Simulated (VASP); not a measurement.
Here is a VASP 6.6.1 calculation.

The input INCAR:

```
ALGO     = Normal         # electronic algorithm
EDIFF    = 1E-8           # SCF threshold, eV
ENCUT    = 520            # plane-wave cutoff, eV
ISIF     = 2              # what is computed and relaxed
ISMEAR   = 0              # smearing method
LASPH    = T              # aspherical terms in the spheres
LCALCEPS = T            
LCHARG   = F              # write CHGCAR
LMIXTAU  = T            
LREAL    = F              # projectors in reciprocal space
LWAVE    = F              # write WAVECAR
METAGGA  = R2SCAN         # meta-GGA
NELM     = 100            # most SCF steps
PREC     = Accurate       # precision mode
SIGMA    = 0.01           # smearing width, eV
```

KPOINTS

```
k-points
0
Gamma
  4 4 6
```

POSCAR

```
SnO2
1.0
    4.7605737245      0.0000000000      0.0000000000
    0.0000000000      4.7605737245      0.0000000000
    0.0000000000      0.0000000000      3.2320810738
Sn O
2 4
Direct
    0.0000000000      0.0000000000      0.0000000000
    0.5000000000      0.5000000000      0.5000000000
    0.3063022198      0.3063022198      0.0000000000
    0.1936977802      0.8063022198      0.5000000000
    0.8063022198      0.1936977802      0.5000000000
    0.6936977802      0.6936977802      0.0000000000
```

Potentials or basis: VASP PAW PBE potentials, release 64 (Sn_d, O).

Command:

```sh
$ cat potpaw_PBE.64/Sn_d/POTCAR potpaw_PBE.64/O/POTCAR > POTCAR
$ mpirun -np 1 vasp_std > vasp.out
```

Task: Estimate the electronic dielectric tensor (diagonal).

Result: 3.92, 3.92, 4.27.

Task: What does it give for the Born charges (mean of the diagonal)?

Result: Sn +4.21; O -2.11 e.

Task: What does it give for the band gap on the k mesh?

Result: 1.65 eV.

Born effective charge tensors (e):
atom 1, Sn
```
4.08 0.40 0.00
0.40 4.08 0.00
0.00 0.00 4.48
```
atom 2, Sn
```
 4.08 -0.40  0.00
-0.40  4.08  0.00
 0.00  0.00  4.48
```
atom 3, O
```
-2.04 -0.66  0.00
-0.66 -2.04  0.00
 0.00  0.00 -2.24
```
atom 4, O
```
-2.04  0.66  0.00
 0.66 -2.04  0.00
 0.00  0.00 -2.24
```
atom 5, O
```
-2.04  0.66  0.00
 0.66 -2.04  0.00
 0.00  0.00 -2.24
```
atom 6, O
```
-2.04 -0.66  0.00
-0.66 -2.04  0.00
 0.00  0.00 -2.24
```

Caveat: the cell differs from its parent crystal (uniaxial z strain +1.0%); the structure was generated, so it needn't be the stable form of SnO2; spin-orbit coupling is left out, which moves the levels of the heavy elements.

Timing: the VASP run behind this (6 atoms in its input) took 82 min of wall time on one MPI rank of virtual AMD Turin. The host was shared with other jobs, which can slow a run.

A second look at the settings:

There is a warning in the output of the VASP run above:

```
One or more components of EFIELD_PEAD are too large for comfort. In
all probability, you are too near to the onset of Zener tunneling.
Possible SOLUTIONS:
) Choose a smaller electric field.
) Use a less dense grid of k-points.
```

The finite field is too strong for this gap and k mesh. Near the onset of Zener tunnelling the polarised state is no longer stable, and the response needn't be linear. A weaker field also needs a tight EDIFF, as the signal shrinks with it.

So the calculation was run again with this line in the INCAR, all else as before:

```
EFIELD_PEAD = 0.002 0.002 0.002
```

The warning no longer appears.

|  | first run | second run |
| --- | --- | --- |
| electronic dielectric constant, mean of the diagonal | 4.04 | 4.03 |
| largest Born charge in size, mean of the diagonal (e) | 4.21 | 4.21 |

Here the values hardly move, which could only be known by checking.

Both runs used VASP 6.6.1, the later one in a build with local bug fixes. The second took 18 min on one core of an Intel Xeon 6975P-C, on a shared host.
